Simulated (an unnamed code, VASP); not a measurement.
# SnO2 in two plane-wave programs, part 3 of 3

Wanted: the spread between two codes on one cell, functional and k mesh. The cell is taken from a series of runs on this material, whose earlier steps may have relaxed, scaled, displaced or heated it; both programs get it as it stands.

VASP 6.6.1 and the unnamed code.

So far: VASP: zone-centre phonons, PBE, pair 1; the unnamed code: zone-centre phonons, PBE, pair 1; Side by side; the unnamed code: zone-centre phonons, PBE, pair 2; VASP: zone-centre phonons, PBE, pair 2; Comparison.

## (8) the unnamed code: zone-centre phonons, PBE, pair 3

Level of this step: the unnamed code beside VASP: Kohn-Sham DFT, plane waves, PBE (unnamed code).

Second derivatives magnify differences that forces hide, and they need a tight electronic threshold.

The cell is taken from a series of runs on this material, whose earlier steps may have relaxed, scaled, displaced or heated it; both programs get it as it stands.

Contents of input.yaml:

```yaml
crystal:
  lattice:
    - [3.1014260212, 0.0, 0.0]
    - [-1.5507130106, 2.6590545851, 0.0]
    - [0.0, 0.0, 28.7]
  atoms:
    - { symbol: Sn, position: [0.3328189903, 0.6656379806, 0.3484320557] }
    - { symbol: O, position: [0.6669238382, 0.3338476763, 0.3913497881] }
    - { symbol: O, position: [0.6669238382, 0.3338476763, 0.3055143234] }
  periodic: [true, true, false]
kpoints:
  mp_grid: { grid: [12, 12, 1] }
hamiltonian:
  xc: pbe
  pseudopotentials: { kind: paw, paw: { folder: soft_1 } }
scf:
  occupations: { method: fixed }
output:
  eigenvalues: true
phonons:
  method: dfpt
```

Started as:

```bash
> dft run input.yaml --threads 4 --pin off --max-ram 16384MiB --backend cpu --events-out ev --progress --plain --runs-dir out
```

Numbers of over 12 decimals in the logs are rounded to 6 here.

Log:

```text
[...]
Crystal: 3 atoms, lattice volume = 236.685 Å³
Basis set: ecut = 420 eV, 4603 PW (Γ), exchange–correlation on 48×48×384 points (8 copies of the dense FFT grid, shifted against one another)
Bands: 17, of which v1, the nominal top of the filled ones, is band 13 counted from 1 (12 counted from 0)
Symmetry: 4 space group operations
[...]
k-point 2: bands = [... 9 lower, -10.2016, -10.1628, -9.3405, -9.0270, -6.5861, -1.5186, -0.0677, 0.3226]
  k-point 42: bands = [... 9 lower, -11.7290, -11.5538, -10.0250, -8.5628, -4.4031, -2.9757, 1.0993, 1.5455]
[...]
ASR residual: 1.298e-4 → 0.000e0 eV/Å²; symmetrization residual: 1.465e-5 eV/Å²
[...]
ASR residual per site (eV/Å²): 1.30e-4 9.56e-6 1.23e-5
  Γ frequencies (cm⁻¹): -46.13 0.00 0.00 0.00 35.91 329.65 332.78 520.54 620.92
[...]
[key lines of the parts left out:]
SCF converged after 10 iterations
Free energy (F): -7157.148755 eV
Fermi energy:    -8.487958 eV
```

The job ended after 49 s (4 threads of Arm Neoverse V1, shared host; peak memory 0.95 GiB).

## (9) VASP: zone-centre phonons, PBE, pair 3

The same cell, functional and mesh now go to VASP, with its own data sets.

Contents of INCAR:

```
SYSTEM = SnO2
PREC = Accurate
ENCUT = 600
EDIFF = 1E-08
NELM = 120
ISMEAR = 0
SIGMA = 0.01
LREAL = .FALSE.
ALGO = Normal
GGA = PE
NBANDS = 19
LORBIT = 11
LWAVE = .FALSE.
LCHARG = .FALSE.
ISIF = 2
LDIPOL = .TRUE.
IDIPOL = 3
DIPOL = 0.5 0.5 0.348
LVHAR = .TRUE.
IBRION = 8
LASPH = .TRUE.
GGA_COMPAT = .FALSE.
EFERMI = MIDGAP
NELMDL = -8
KPAR = 2
```

Contents of POSCAR:

```
SnO2
1.0
    3.1014260212      0.0000000000      0.0000000000
   -1.5507130106      2.6590545851      0.0000000000
    0.0000000000      0.0000000000     28.7000000000
Sn O
1 2
Direct
    0.3328189903      0.6656379806      0.3484320557
    0.6669238382      0.3338476763      0.3913497881
    0.6669238382      0.3338476763      0.3055143234
```

Contents of KPOINTS:

```
Automatic mesh
0
Gamma
12 12 1
0 0 0
```

The projector-augmented-wave data sets are Sn_d and O (PBE family, release 64).

Started as:

```bash
> mpirun -np 2 vasp_std
```

Log:

```text
[... set-up lines as in an earlier step ...]
 entering main loop
       N       E                     dE             d eps       ncg     rms          rms(c)
DAV:   1     0.250645445418E+03    0.25065E+03   -0.12411E+04  1858   0.125E+03
DAV:   2     0.185272030943E+02   -0.23212E+03   -0.22279E+03  2239   0.284E+02
DAV:   3    -0.185367327066E+02   -0.37064E+02   -0.36573E+02  1976   0.134E+02
DAV:   4    -0.196782898974E+02   -0.11416E+01   -0.11407E+01  2337   0.285E+01
[...]
DAV:  27    -0.167259055553E+02   -0.15059E-07    0.73038E-11  1587   0.732E-05    0.540E-06
DAV:  28    -0.167259055679E+02   -0.12614E-07    0.68184E-11  1532   0.678E-05    0.517E-06
DAV:  29    -0.167259055706E+02   -0.26521E-08    0.12327E-10  1549   0.431E-05
   1 F= -.16725906E+02 E0= -.16725906E+02  d E =0.000000E+00
 Linear response reoptimize wavefunctions to high precision
DAV:   1    -0.167259055734E+02   -0.28149E-08    0.11926E-10  1499   0.331E-05
DAV:   2    -0.167259055734E+02    0.18190E-11    0.11805E-10  1484   0.147E-05
 Linear response DOF=           6
 Linear response progress:
[...]
RMM:  18    -0.357422798654E+00   -0.80178E-09   -0.41409E-07  2436   0.195E-04    0.139E-07
RMM:  19    -0.357422798955E+00   -0.30092E-09   -0.37429E-07  2345   0.195E-04    0.103E-07
RMM:  20    -0.357422798846E+00    0.10923E-09   -0.47224E-07  2358   0.195E-04    0.734E-08
 first order change of Fermi-energy   0.17136E-01
 force on displaced ion       2 direction 2 :   0.000  -2.751  -0.103
 Linear response progress:
  Degree of freedom:   6/  6
       N       E                     dE             d eps       ncg     rms          rms(c)
RMM:   1    -0.410765184667E+00   -0.41077E+00    0.33137E-01  3720   0.447E+00
RMM:   2    -0.392644522574E+00    0.18121E-01   -0.25054E-02  3169   0.120E+00    0.409E-01
RMM:   3    -0.393895123598E+00   -0.12506E-02   -0.17991E-02  3056   0.764E-01    0.417E-01
RMM:   4    -0.390918599592E+00    0.29765E-02   -0.38619E-03  2940   0.384E-01    0.636E-02
[...]
RMM:  25    -0.391841371927E+00   -0.52990E-08   -0.38624E-07  2721   0.233E-04    0.172E-07
RMM:  26    -0.391841374131E+00   -0.22041E-08   -0.14025E-07  2539   0.233E-04    0.132E-07
RMM:  27    -0.391841374737E+00   -0.60540E-09   -0.37838E-07  2403   0.233E-04    0.972E-08
 first order change of Fermi-energy  -0.83333E+00
 force on displaced ion       2 direction 3 :  -0.000  -0.137 -18.815
 Linear response finished
```

Parts of OUTCAR (step 9):

```text
  Total        0.4193125      0.9608358      0.0976292      0.0000000      0.0000000      0.0000000
  in kB        2.8384278      6.5041298      0.6608759      0.0000000      0.0000000      0.0000000
  external PRESSURE =       3.3344778 kB  Pullay stress =       0.0000000 kB

 POSITION                                       TOTAL-FORCE (eV/Angst)
 -----------------------------------------------------------------------------------
     -0.00000      1.76997     10.00000        -0.000000     -0.003696      0.000000
      1.55071      0.88772     11.23174         0.000000      0.001848      0.071960
      1.55071      0.88772      8.76826         0.000000      0.001848     -0.071960
 -----------------------------------------------------------------------------------
    total drift:                                0.000000      0.000090     -0.000084

[... 1 part as in an earlier step ...]

[... 1 further part left out ...]
```

## (10) Side by side

The two programs side by side:

| quantity | unnamed code | VASP | difference |
| --- | --- | --- | --- |
| frequency 8 of the sorted lists (cm⁻¹) | 520.5 | 547.6 | -27.0 |

That frequency is where the two lists differ most. Here are all the zone-centre modes by rising frequency (cm⁻¹; imaginary ones negative). Three are rigid translations and should lie at zero:

| program | modes |
| --- | --- |
| unnamed code | -46.1, 0.0, 0.0, 0.0, 35.9, 329.6, 332.8, 520.5, 620.9 |
| VASP | -38.7, -0.2, -0.1, 23.1, 61.9, 334.5, 337.4, 547.6, 622.3 |

Not compared: the zone-centre modes one by one (VASP has an acoustic mode far from zero). Where the cell holds vacuum, a pressure given here is an average over it and none of the material.

## (11) What came out

```
difference in frequency 1 of the sorted lists (zone-centre phonons, PBE, pair 1) : 39 cm⁻¹
difference in frequency 8 of the sorted lists (zone-centre phonons, PBE, pair 2) : -27 cm⁻¹
difference in frequency 8 of the sorted lists (zone-centre phonons, PBE, pair 3) : -27 cm⁻¹
```

In words: The difference in frequency 1 of the sorted lists is 39 cm⁻¹ (zone-centre phonons, PBE, pair 1). What causes the difference of the zone-centre phonons, PBE, pair 1 pair stays open here. What causes the difference of the zone-centre phonons, PBE, pair 2 pair stays open here. What causes the difference of the zone-centre phonons, PBE, pair 3 pair stays open here. How closely two codes agree says nothing of how well the functional describes the real material.

## Rerun: the dipole correction in a response run

Step 2, named below, is in an earlier part.

The input of VASP's phonon run in step 2 combines linear response (IBRION = 8) with the dipole correction (LDIPOL). VASP doesn't warn of that, but in this version the combination can spoil the modes that move atoms along the normal. The modes show it: a free slab can be moved in any direction at no cost, so three of them must be zero, yet only two lie within 10 cm⁻¹ of zero.

The rerun leaves the dipole correction out. Changes to INCAR:

```diff
-LDIPOL = .TRUE.
-IDIPOL = 3
-DIPOL = 0.5 0.5 0.348
-LVHAR = .TRUE.
-KPAR = 2
+KPAR = 8
```

KPAR shares the k points among the ranks. The runs of the test:

| run | LDIPOL |
| --- | --- |
| first run | on |
| rerun | off |
| finite displacements | on |

The modes in cm⁻¹, with imaginary ones negative and each column sorted, so that a row need not be the same vibration throughout:

| no. | first run | rerun | finite displacements |
| --- | --- | --- | --- |
| 1 | -39.0 | -0.3 | -0.1 |
| 2 | -0.2 | -0.2 | -0.1 |
| 3 | -0.1 | -0.1 | 0.0 |
| 4 | 53.4 | 53.4 | 51.5 |
| 5 | 98.4 | 98.4 | 95.9 |
| 6 | 339.4 | 339.4 | 339.5 |
| 7 | 344.5 | 344.5 | 344.6 |
| 8 | 554.8 | 526.4 | 529.1 |
| 9 | 623.4 | 622.7 | 622.6 |

Finite displacements (IBRION = 6) are an independent check, and do work with the dipole correction. Row by row, the rerun and that check differ by at most 2.8 cm⁻¹. Differences are taken before rounding. The first run was on 2 MPI ranks of Intel Xeon 6975P-C (Granite Rapids), shared host. The new runs used another build of VASP 6.6.1, on 8 MPI ranks of AMD EPYC (Zen 3) in a virtual machine, shared host.

The same test was made on these other runs of the study (modes are numbered from the lowest):

| run | quantity | first | rerun |
| --- | --- | --- | --- |
| PBE phonon run, first cell vector 3.070 Å | mode 1 (cm⁻¹) | -38.8 | -0.2 |
|  | mode 8 (cm⁻¹) | 547.6 | 519.3 |
| PBE phonon run, first cell vector 3.101 Å (step 9) | mode 1 (cm⁻¹) | -38.7 | -0.2 |
|  | mode 8 (cm⁻¹) | 547.6 | 519.3 |

Row by row, the first run and the rerun differ most at no. 1 (-39.0 against -0.3 cm⁻¹) and no. 8 (554.8 against 526.4 cm⁻¹).

The new values don't simply replace the first ones:

- PBE phonon run, first cell vector 3.070 Å. Row by row, its rerun and a check by finite displacements differ most at no. 1 (-0.2 against -14.9 cm⁻¹), no. 4 (21.9 against 0.2 cm⁻¹) and no. 5 (62.0 against 56.3 cm⁻¹). Those frequencies stay in doubt.
- PBE phonon run, first cell vector 3.101 Å (step 9). Row by row, its rerun and a check by finite displacements differ most at no. 1 (-0.2 against -14.6 cm⁻¹), no. 4 (23.1 against 0.0 cm⁻¹) and no. 5 (61.9 against 56.4 cm⁻¹). Those frequencies stay in doubt.

[Lines on the potential files, build, host, timing and source positions are cut from VASP's logs without a mark.]

[Logs are printed without paths, hosts, clocks, repeated set-up lines and the standing remarks that a program may print on its own settings, such as how far it seeks lower states.]

[Hosts, paths, dates, database ids (printed as entryN), source tags and the programs' standing remarks are cut or masked in the printed files.]

[VASP runs that did not converge can be left out without a line of their own.]
